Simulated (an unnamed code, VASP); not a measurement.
## Te2Mo: VASP beside the unnamed code

One calculation is typed for both programs; each brings its own data sets. How far apart do they land? The cell is taken from a series of runs on this material, whose earlier steps may have relaxed, scaled, displaced or heated it; both programs get it as it stands.

Main program and level: unnamed code; plane waves, with VASP 6.6.1 beside it; PBEsol.

### Step 1. The structure

The cell holds 3 atoms: 1 Mo and 2 Te. Its edges and angles: a = 3.567 Å, b = 3.567 Å, c = 30.424 Å, α = 90.0°, β = 90.0°, γ = 120.0°. Vacuum lies along c.

Structure file:

```xyz
3
Lattice="3.5668 0.0000 0.0000 -1.7834 3.0889 0.0000 0.0000 0.0000 30.4240" Properties=species:S:1:pos:R:3
Mo    0.0000    0.0000   10.0000
Te    0.0000    2.0593   11.8000
Te    1.7834    1.0296    8.2000
```

### Step 2. VASP: zone-centre phonons, PBEsol

Second derivatives magnify differences that forces hide, and they need a tight electronic threshold.

Lines of VASP's logs that name or quote its potential files are left out.

The input, INCAR:

```
SYSTEM = Te2Mo
PREC = Accurate
ENCUT = 500
EDIFF = 1E-08
NELM = 120
ISMEAR = 1
SIGMA = 0.2
LREAL = .FALSE.
ALGO = Normal
GGA = PS
NBANDS = 19
LASPH = .TRUE.
LORBIT = 11
LWAVE = .FALSE.
LCHARG = .FALSE.
ISIF = 2
LDIPOL = .TRUE.
IDIPOL = 3
DIPOL = 0.5 0.5 0.329
LVHAR = .TRUE.
IBRION = 8
GGA_COMPAT = .FALSE.
NELMDL = -8
KPAR = 2
```

The input, POSCAR:

```
Te2Mo
1.0
    3.5667869402      0.0000000000      0.0000000000
   -1.7833934701      3.0889281001      0.0000000000
    0.0000000000      0.0000000000     30.4240000000
Mo Te
1 2
Direct
    0.0000000000      0.0000000000      0.3286878780
    0.3333333333      0.6666666667      0.3878514154
    0.6666666667      0.3333333333      0.2695243406
```

The input, KPOINTS:

```
Automatic mesh
0
Gamma
15 15 1
0 0 0
```

Potentials, in the order of the species: Mo_sv and Te (PBE family, release 64).

On the command line:

```bash
$ mpirun -np 2 vasp_std
```

Numbers of over 12 decimals in the logs are rounded to 6 here.

Output:

```text
[banner, memory and clock lines left out]
running    2 mpi-ranks, on    1 nodes
 distrk:  each k-point on    1 cores,    2 groups
 distr:  one band on    1 cores,    1 groups

 POSCAR found type information on POSCAR MoTe
 POSCAR found :  2 types and       3 ions
|                                                                             |
|               ----> ADVICE to this user running VASP <----                  |
|                                                                             |
|     You enforced a specific xc type in the INCAR file but a different       |
|     [... a line on the potential file left out ...]
|     I HOPE YOU KNOW WHAT YOU ARE DOING!                                     |
|                                                                             |

 LDA part: xc-table for (Slater+PW92), standard interpolation
 POSCAR, INCAR and KPOINTS ok, starting setup
 FFT: planning ... GRIDC
 FFT: planning ... GRID_SOFT
 FFT: planning ... GRID
 WAVECAR not read
 entering main loop
       N       E                     dE             d eps       ncg     rms          rms(c)
DAV:   1     0.127639269924E+03    0.12764E+03   -0.11736E+04  1458   0.954E+02
DAV:   2    -0.880897699088E+01   -0.13645E+03   -0.13450E+03  1423   0.189E+02
DAV:   3    -0.195725777281E+02   -0.10764E+02   -0.10697E+02  1462   0.467E+01
DAV:   4    -0.197984158205E+02   -0.22584E+00   -0.22370E+00  1540   0.703E+00
DAV:   5    -0.198009320355E+02   -0.25162E-02   -0.25156E-02  1383   0.817E-01
DAV:   6    -0.198010040535E+02   -0.72018E-04   -0.72017E-04  1561   0.113E-01
DAV:   7    -0.198010049564E+02   -0.90289E-06   -0.90229E-06  1383   0.129E-02
DAV:   8    -0.198010049828E+02   -0.26451E-07   -0.26101E-07  1580   0.169E-03    0.151E+01
DAV:   9    -0.193754620663E+02    0.42554E+00   -0.60282E+00  1043   0.133E+01    0.631E+00
DAV:  10    -0.193880607818E+02   -0.12599E-01   -0.68418E+00  1105   0.118E+01    0.488E+00
DAV:  11    -0.190279694957E+02    0.36009E+00   -0.18155E+00  1081   0.654E+00    0.136E+00
DAV:  12    -0.190310542765E+02   -0.30848E-02   -0.13445E-01  1264   0.192E+00    0.831E-01
DAV:  13    -0.190241558935E+02    0.68984E-02   -0.37744E-02  1133   0.109E+00    0.196E-01
DAV:  14    -0.190241283474E+02    0.27546E-04   -0.10752E-03  1287   0.194E-01    0.941E-02
[...]
DAV:  24    -0.190247451191E+02   -0.45514E-05   -0.12794E-07  1083   0.969E-04    0.731E-04
DAV:  25    -0.190247473743E+02   -0.22552E-05   -0.31885E-08  1020   0.702E-04    0.506E-04
DAV:  26    -0.190247487102E+02   -0.13359E-05   -0.16930E-08  1042   0.419E-04    0.463E-04
DAV:  27    -0.190247490144E+02   -0.30419E-06    0.72020E-10   950   0.198E-04    0.141E-04
DAV:  28    -0.190247491738E+02   -0.15937E-06    0.12154E-09   884   0.168E-04    0.111E-04
DAV:  29    -0.190247492103E+02   -0.36556E-07    0.28274E-09   817   0.463E-05    0.599E-05
DAV:  30    -0.190247492265E+02   -0.16173E-07    0.29126E-09   704   0.284E-05    0.128E-05
DAV:  31    -0.190247492304E+02   -0.38685E-08    0.29789E-09   671   0.137E-05
   1 F= -.19024749E+02 E0= -.19026484E+02  d E =0.520443E-02
 Linear response reoptimize wavefunctions to high precision
DAV:   1    -0.190247492316E+02   -0.11696E-08    0.29856E-09   779   0.102E-05
DAV:   2    -0.190247492316E+02   -0.43656E-10    0.30090E-09   627   0.299E-06
DAV:   3    -0.190247492315E+02    0.10368E-09    0.30022E-09   618   0.147E-06
 Linear response DOF=           4
 Linear response progress:
  Degree of freedom:   1/  4
       N       E                     dE             d eps       ncg     rms          rms(c)
RMM:   1    -0.784947385641E+00   -0.78495E+00    0.41394E+00  2601   0.211E+01
RMM:   2    -0.583596479928E+00    0.20135E+00   -0.31115E-01  3678   0.377E+00    0.110E-01
RMM:   3    -0.584399993431E+00   -0.80351E-03   -0.55792E-03  4700   0.496E-01    0.572E-02
RMM:   4    -0.583829994343E+00    0.57000E-03   -0.48230E-04  5303   0.133E-01    0.220E-02
RMM:   5    -0.583671044272E+00    0.15895E-03   -0.76211E-05  5482   0.442E-02    0.477E-03
RMM:   6    -0.583705068758E+00   -0.34024E-04   -0.17253E-05  5281   0.155E-02    0.238E-03
RMM:   7    -0.583714047460E+00   -0.89787E-05   -0.71395E-06  5326   0.708E-03    0.114E-03
RMM:   8    -0.583729797815E+00   -0.15750E-04   -0.25710E-06  5077   0.376E-03    0.488E-04
RMM:   9    -0.583731201976E+00   -0.14042E-05   -0.27276E-06  5437   0.172E-03    0.738E-05
RMM:  10    -0.583731434834E+00   -0.23286E-06   -0.10903E-06  5931   0.880E-04    0.935E-05
RMM:  11    -0.583731645790E+00   -0.21096E-06   -0.11280E-06  5879   0.461E-04    0.939E-05
RMM:  12    -0.583733228767E+00   -0.15830E-05   -0.64718E-07  4945   0.350E-04    0.484E-05
RMM:  13    -0.583734897635E+00   -0.16689E-05   -0.46997E-07  5240   0.273E-04    0.635E-05
RMM:  14    -0.583733424569E+00    0.14731E-05   -0.24297E-07  4754   0.194E-04    0.832E-06
RMM:  15    -0.583733368820E+00    0.55749E-07   -0.11933E-07  5540   0.770E-05    0.800E-06
RMM:  16    -0.583733459870E+00   -0.91050E-07   -0.35290E-08  4861   0.405E-05    0.492E-06
RMM:  17    -0.583733614689E+00   -0.15482E-06   -0.60903E-08  4875   0.302E-05    0.683E-06
RMM:  18    -0.583733551820E+00    0.62869E-07   -0.30435E-08  4728   0.169E-05    0.469E-06
RMM:  19    -0.583733470419E+00    0.81400E-07   -0.23107E-08  5120   0.146E-05    0.697E-07
RMM:  20    -0.583733437987E+00    0.32432E-07    0.99701E-09  5697   0.866E-06    0.964E-07
RMM:  21    -0.583733450388E+00   -0.12401E-07   -0.46831E-09  3847   0.448E-06    0.713E-07
RMM:  22    -0.583733459324E+00   -0.89357E-08   -0.16697E-09  3321   0.302E-06    0.453E-07
 first order change of Fermi-energy   0.60813E-03
 force on displaced ion       1 direction 1 :  -7.039   0.000   0.000
 Linear response progress:
  Degree of freedom:   2/  4
       N       E                     dE             d eps       ncg     rms          rms(c)
RMM:   1    -0.892560886561E+00   -0.89256E+00    0.49519E+00  1221   0.210E+01
RMM:   2    -0.716117744941E+00    0.17644E+00   -0.30770E-01  1702   0.357E+00    0.516E-01
RMM:   3    -0.693862380571E+00    0.22255E-01   -0.10468E-01  1954   0.110E+00    0.295E-01
RMM:   4    -0.685525413426E+00    0.83370E-02   -0.73582E-03  1787   0.364E-01    0.983E-02
RMM:   5    -0.685354717791E+00    0.17070E-03   -0.12591E-03  1928   0.132E-01    0.457E-02
RMM:   6    -0.685442978591E+00   -0.88261E-04   -0.76926E-05  2202   0.386E-02    0.431E-02
RMM:   7    -0.685681988261E+00   -0.23901E-03   -0.69483E-05  1781   0.368E-02    0.199E-02
RMM:   8    -0.685817829174E+00   -0.13584E-03   -0.35995E-05  1844   0.260E-02    0.151E-02
RMM:   9    -0.685808184647E+00    0.96445E-05   -0.32871E-06  2113   0.803E-03    0.765E-03
RMM:  10    -0.685938737759E+00   -0.13055E-03   -0.82068E-06  1863   0.864E-03    0.742E-03
RMM:  11    -0.685994765963E+00   -0.56028E-04   -0.32590E-06  1870   0.540E-03    0.251E-03
RMM:  12    -0.686025784265E+00   -0.31018E-04   -0.94512E-07  2009   0.359E-03    0.135E-03
RMM:  13    -0.686045209145E+00   -0.19425E-04   -0.10624E-06  2081   0.333E-03    0.187E-03
RMM:  14    -0.686040843471E+00    0.43657E-05   -0.11775E-06  1982   0.192E-03    0.506E-04
[...]
RMM:  20    -0.686023816687E+00    0.40925E-06    0.93484E-08  2092   0.530E-05    0.404E-05
RMM:  21    -0.686023889089E+00   -0.72403E-07    0.18164E-08  2020   0.274E-05    0.630E-06
RMM:  22    -0.686024008075E+00   -0.11899E-06    0.99145E-09  2205   0.130E-05    0.918E-06
RMM:  23    -0.686024386159E+00   -0.37808E-06    0.16999E-09  1967   0.114E-05    0.319E-06
RMM:  24    -0.686024502781E+00   -0.11662E-06    0.74669E-09  2122   0.498E-06    0.325E-06
RMM:  25    -0.686024685974E+00   -0.18319E-06    0.33480E-09  1735   0.475E-06    0.334E-06
RMM:  26    -0.686024710388E+00   -0.24414E-07    0.28920E-09  1507   0.214E-06    0.158E-06
RMM:  27    -0.686024717003E+00   -0.66155E-08    0.78228E-10  1394   0.184E-06    0.603E-07
 first order change of Fermi-energy   0.99360E-01
 force on displaced ion       1 direction 3 :   0.000  -0.000 -41.768
 Linear response progress:
  Degree of freedom:   3/  4
       N       E                     dE             d eps       ncg     rms          rms(c)
RMM:   1    -0.411421413074E-01   -0.41142E-01   -0.78181E-03 10631   0.932E-01
RMM:   2    -0.377668929478E-01    0.33752E-02   -0.42378E-03  7316   0.307E-01    0.710E-02
RMM:   3    -0.378292246931E-01   -0.62332E-04   -0.29369E-04  7335   0.785E-02    0.413E-02
RMM:   4    -0.378370409899E-01   -0.78163E-05   -0.23621E-05  7682   0.249E-02    0.258E-02
RMM:   5    -0.378501845856E-01   -0.13144E-04   -0.10613E-05  7152   0.166E-02    0.278E-03
RMM:   6    -0.378435650308E-01    0.66196E-05    0.24192E-07  7868   0.441E-03    0.869E-04
RMM:   7    -0.378402449675E-01    0.33201E-05    0.19031E-07  7774   0.114E-03    0.608E-04
RMM:   8    -0.378397504042E-01    0.49456E-06   -0.26247E-08  7267   0.466E-04    0.448E-04
RMM:   9    -0.378394797064E-01    0.27070E-06   -0.14992E-09  7245   0.256E-04    0.861E-05
RMM:  10    -0.378394412763E-01    0.38430E-07    0.77347E-10  8328   0.777E-05    0.448E-05
RMM:  11    -0.378394303595E-01    0.10917E-07   -0.77968E-09  7548   0.203E-05    0.136E-05
RMM:  12    -0.378394214453E-01    0.89142E-08   -0.30207E-09  7901   0.103E-05    0.376E-06
 first order change of Fermi-energy   0.16586E-03
 force on displaced ion       2 direction 1 :  -4.723  -0.000  -0.001
 Linear response progress:
  Degree of freedom:   4/  4
       N       E                     dE             d eps       ncg     rms          rms(c)
RMM:   1    -0.117826693281E+00   -0.11783E+00   -0.45252E-02  2642   0.161E+00
RMM:   2    -0.842623920423E-01    0.33564E-01   -0.13243E-02  1769   0.557E-01    0.316E-01
RMM:   3    -0.796874952136E-01    0.45749E-02   -0.21959E-02  1777   0.452E-01    0.208E-01
RMM:   4    -0.777182617143E-01    0.19692E-02   -0.14085E-03  1585   0.169E-01    0.987E-02
RMM:   5    -0.777352364389E-01   -0.16975E-04   -0.19093E-04  1636   0.717E-02    0.817E-02
RMM:   6    -0.778134722594E-01   -0.78236E-04   -0.11412E-04  1611   0.577E-02    0.387E-02
RMM:   7    -0.778929871840E-01   -0.79515E-04   -0.24296E-05  1669   0.255E-02    0.134E-02
RMM:   8    -0.779691730034E-01   -0.76186E-04   -0.64808E-06  1809   0.109E-02    0.264E-03
RMM:   9    -0.780102455188E-01   -0.41073E-04   -0.10886E-06  1770   0.333E-03    0.155E-03
RMM:  10    -0.780417165485E-01   -0.31471E-04   -0.71990E-07  1683   0.252E-03    0.750E-04
RMM:  11    -0.780636996724E-01   -0.21983E-04   -0.42031E-07  1662   0.170E-03    0.516E-04
RMM:  12    -0.780819938069E-01   -0.18294E-04   -0.50484E-07  1770   0.157E-03    0.273E-04
RMM:  13    -0.780822610865E-01   -0.26728E-06   -0.15523E-07  1799   0.754E-04    0.141E-04
RMM:  14    -0.780834709652E-01   -0.12099E-05   -0.14087E-07  1883   0.715E-04    0.253E-04
RMM:  15    -0.780819623428E-01    0.15086E-05    0.11279E-07  1824   0.330E-04    0.769E-05
RMM:  16    -0.780803885927E-01    0.15738E-05   -0.25125E-08  1876   0.266E-04    0.789E-05
RMM:  17    -0.780796177724E-01    0.77082E-06    0.58485E-08  1825   0.100E-04    0.423E-05
RMM:  18    -0.780791668792E-01    0.45089E-06    0.15027E-08  1900   0.698E-05    0.167E-05
RMM:  19    -0.780788795028E-01    0.28738E-06   -0.51240E-09  1811   0.378E-05    0.197E-05
RMM:  20    -0.780788947746E-01   -0.15272E-07   -0.22632E-08  1631   0.744E-06    0.627E-06
RMM:  21    -0.780789043387E-01   -0.95642E-08    0.32129E-09  1708   0.117E-05    0.391E-06
 first order change of Fermi-energy  -0.17044E+00
 force on displaced ion       2 direction 3 :  -0.000  -0.000  -4.522
 Linear response finished
```

OUTCAR, selected parts (step 2):

```text
ion  position               nearest neighbor table
   1  0.000  0.000  0.329-   3 2.74   2 2.74   3 2.74   3 2.74   2 2.74   2 2.74
   2  0.333  0.667  0.388-   1 2.74   1 2.74   1 2.74
   3  0.667  0.333  0.270-   1 2.74   1 2.74   1 2.74

  LATTYP: Found a hexagonal cell.
 ALAT       =     3.5667869402
 C/A-ratio  =     8.5298058197

 Subroutine GETGRP returns: Found 12 space group operations
 (whereof  6 operations were pure point group operations)

The static configuration has the point symmetry C_3v.
 The point group associated with its full space group is D_3d.

 Found     27 irreducible k-points:

   k-points           NKPTS =     27   k-points in BZ     NKDIM =     27   number of bands    NBANDS=     19

   dimension x,y,z NGX =    28 NGY =   28 NGZ =  224
   dimension x,y,z NGXF=    56 NGYF=   56 NGZF=  448

   ENCUT  =  500.0 eV  36.75 Ry    6.06 a.u.   6.50  6.50 55.47*2*pi/ulx,y,z

   NELECT =      26.0000    total number of electrons

 k-points in reciprocal lattice and weights: Automatic mesh
   0.00000000  0.00000000  0.00000000       0.004
   0.06666667 -0.00000000  0.00000000       0.027
   0.13333333  0.00000000  0.00000000       0.027
   0.20000000 -0.00000000  0.00000000       0.027
   0.26666667  0.00000000  0.00000000       0.027
   0.33333333 -0.00000000  0.00000000       0.027
   0.40000000  0.00000000  0.00000000       0.027
   0.46666667 -0.00000000  0.00000000       0.027
   0.06666667  0.06666667  0.00000000       0.027
[...]
0.33333333  0.26666667  0.00000000       0.053
   0.33333333  0.33333333  0.00000000       0.009

 dipolmoment           0.000000      0.000000     -0.000000 electrons x Angstroem

 average (electrostatic) potential at core
       1 -83.3426       2 -96.0057       3 -96.0057

  Total       -2.0366404     -2.0366404      0.0858051     -0.0000000     -0.0000000     -0.0000000
  in kB       -9.7347242     -9.7347242      0.4101308     -0.0000000     -0.0000000     -0.0000000
  external PRESSURE =      -6.3531058 kB  Pullay stress =       0.0000000 kB

  energy-cutoff  :      500.00
  volume of cell :      335.20
      direct lattice vectors                 reciprocal lattice vectors
     3.566786940  0.000000000  0.000000000     0.280364377  0.161868449  0.000000000
    -1.783393470  3.088928100  0.000000000     0.000000000  0.323736898  0.000000000
     0.000000000  0.000000000 30.424000000     0.000000000  0.000000000  0.032868788

 POSITION                                       TOTAL-FORCE (eV/Angst)
 -----------------------------------------------------------------------------------
      0.00000      0.00000     10.00000         0.000000      0.000000     -0.000000
     -0.00000      2.05929     11.79999        -0.000000      0.000000      0.026019
      1.78339      1.02964      8.20001         0.000000      0.000000     -0.026019
 -----------------------------------------------------------------------------------
    total drift:                               -0.000000     -0.000000      0.000030

 Eigenvectors and eigenvalues of the dynamical matrix
 ----------------------------------------------------

   1 f  =   10.643858 THz    66.877334 2PiTHz  355.040893 cm-1    44.019441 meV
             X         Y         Z           dx          dy          dz
      0.000000  0.000000 10.000000     0.000000    0.000000    0.972085
     -0.000000  2.059285 11.799991     0.000000    0.000000   -0.165906
      1.783393  1.029643  8.200009    -0.000000   -0.000000   -0.165906

   2 f  =    4.967580 THz    31.212224 2PiTHz  165.700622 cm-1    20.544249 meV
             X         Y         Z           dx          dy          dz
      0.000000  0.000000 10.000000    -0.000307    0.852454    0.000000
     -0.000000  2.059285 11.799991     0.000133   -0.369677   -0.000000
      1.783393  1.029643  8.200009     0.000133   -0.369677    0.000000

   3 f  =    4.967580 THz    31.212224 2PiTHz  165.700622 cm-1    20.544249 meV
             X         Y         Z           dx          dy          dz
      0.000000  0.000000 10.000000    -0.852454   -0.000307    0.000000
     -0.000000  2.059285 11.799991     0.369677    0.000133    0.000000
      1.783393  1.029643  8.200009     0.369677    0.000133   -0.000000

   4 f  =    4.723892 THz    29.681087 2PiTHz  157.572064 cm-1    19.536437 meV
             X         Y         Z           dx          dy          dz
      0.000000  0.000000 10.000000    -0.000000   -0.000000    0.000000
     -0.000000  2.059285 11.799991     0.000000    0.000000   -0.707107
      1.783393  1.029643  8.200009    -0.000000   -0.000000    0.707107

   5 f  =    3.368625 THz    21.165694 2PiTHz  112.365231 cm-1    13.931507 meV
             X         Y         Z           dx          dy          dz
      0.000000  0.000000 10.000000     0.000000    0.000000   -0.000000
     -0.000000  2.059285 11.799991     0.001254   -0.707106   -0.000000
      1.783393  1.029643  8.200009    -0.001254    0.707106    0.000000

   6 f  =    3.368625 THz    21.165694 2PiTHz  112.365231 cm-1    13.931507 meV
             X         Y         Z           dx          dy          dz
      0.000000  0.000000 10.000000    -0.000000   -0.000000   -0.000000
     -0.000000  2.059285 11.799991     0.707106    0.001254    0.000000
      1.783393  1.029643  8.200009    -0.707106   -0.001254   -0.000000

   7 f/i=    0.000545 THz     0.003421 2PiTHz    0.018163 cm-1     0.002252 meV
             X         Y         Z           dx          dy          dz
      0.000000  0.000000 10.000000     0.060313    0.519311    0.000000
     -0.000000  2.059285 11.799991     0.069539    0.598751   -0.000000
      1.783393  1.029643  8.200009     0.069539    0.598751    0.000000

   8 f/i=    0.000545 THz     0.003421 2PiTHz    0.018163 cm-1     0.002252 meV
             X         Y         Z           dx          dy          dz
      0.000000  0.000000 10.000000    -0.519311    0.060313   -0.000000
     -0.000000  2.059285 11.799991    -0.598751    0.069539   -0.000000
      1.783393  1.029643  8.200009    -0.598751    0.069539   -0.000000

   9 f/i=    3.446999 THz    21.658133 2PiTHz  114.979507 cm-1    14.255636 meV
             X         Y         Z           dx          dy          dz
      0.000000  0.000000 10.000000    -0.000000   -0.000000    0.234627
     -0.000000  2.059285 11.799991    -0.000000   -0.000000    0.687368
      1.783393  1.029643  8.200009    -0.000000   -0.000000    0.687368

 ELASTIC MODULI CONTR FROM IONIC RELAXATION (kBar)
 Direction    XX          YY          ZZ          XY          YZ          ZX
 --------------------------------------------------------------------------------
 XX        -107.6297    -67.5416   -179.7254     -0.0000     62.2697      0.0000
 YY         -67.5416   -107.6297   -179.7254     -0.0000    -62.2697      0.0000
 ZZ        -179.7254   -179.7254   -368.7957     -0.0000      0.0000      0.0000
 XY          -0.0000     -0.0000     -0.0000    -20.0441     -0.0000     53.8398
 YZ          62.2697    -62.2697      0.0000     -0.0000   -193.4494      0.0000
 ZX           0.0000      0.0000      0.0000     53.8398      0.0000   -144.6175
 --------------------------------------------------------------------------------

 vacuum level on the upper side and lower side of the slab         2.878         2.878
```

This run has no spin polarisation, so a moment on Mo, if there is one, isn't seen. Energies printed during the response cycles are not total energies of the cell. The PAW data sets were made with PBE, which is usual practice but a small mismatch for other functionals.

### Rerun: the dipole correction in a response run

The input of VASP's phonon run in step 2 combines linear response (IBRION = 8) with the dipole correction (LDIPOL). VASP doesn't warn of that, but in this version the combination can spoil the modes that move atoms along the normal. The modes show it: a free slab can be moved in any direction at no cost, so three of them must be zero, yet only two lie within 10 cm⁻¹ of zero.

The rerun leaves the dipole correction out. Changes to INCAR:

```diff
-LDIPOL = .TRUE.
-IDIPOL = 3
-DIPOL = 0.5 0.5 0.329
-LVHAR = .TRUE.
-KPAR = 2
+KPAR = 8
```

KPAR shares the k points among the ranks. Before and after:

| run | LDIPOL |
| --- | --- |
| first run | on |
| rerun | off |
| finite displacements | on |

The modes in cm⁻¹, with imaginary ones negative and each column sorted, so that a row need not be the same vibration throughout:

| no. | first run | rerun | finite displacements |
| --- | --- | --- | --- |
| 1 | -115.0 | -0.1 | 0.0 |
| 2 | 0.0 | 0.0 | 0.0 |
| 3 | 0.0 | 0.0 | 0.0 |
| 4 | 112.4 | 112.4 | 112.3 |
| 5 | 112.4 | 112.4 | 112.3 |
| 6 | 157.6 | 157.5 | 157.5 |
| 7 | 165.7 | 165.7 | 165.7 |
| 8 | 165.7 | 165.7 | 165.7 |
| 9 | 355.0 | 253.5 | 253.5 |

Finite displacements (IBRION = 6) are an independent check, and do work with the dipole correction. Row by row, the rerun and that check differ by at most 0.1 cm⁻¹. The first run was on 2 MPI ranks of Intel Xeon 6975P-C (Granite Rapids), shared host. The new runs used another build of VASP 6.6.1, on 8 MPI ranks of AMD EPYC (Zen 3) in a virtual machine, shared host.

Row by row, the first run and the rerun differ most at no. 1 (-115.0 against -0.1 cm⁻¹) and no. 9 (355.0 against 253.5 cm⁻¹). The new values replace the first ones. The other numbers above are still those of the first settings.

[end of part 1 of 2]

[Lines on the potential files, build, host, timing and source positions are cut from VASP's logs without a mark.]

[Logs are printed without paths, hosts, clocks, repeated set-up lines and the standing remarks that a program may print on its own settings, such as how far it seeks lower states.]

[Hosts, paths, dates, database ids (printed as entryN), source tags and the programs' standing remarks are cut or masked in the printed files.]

[VASP runs that did not converge can be left out without a line of their own.]
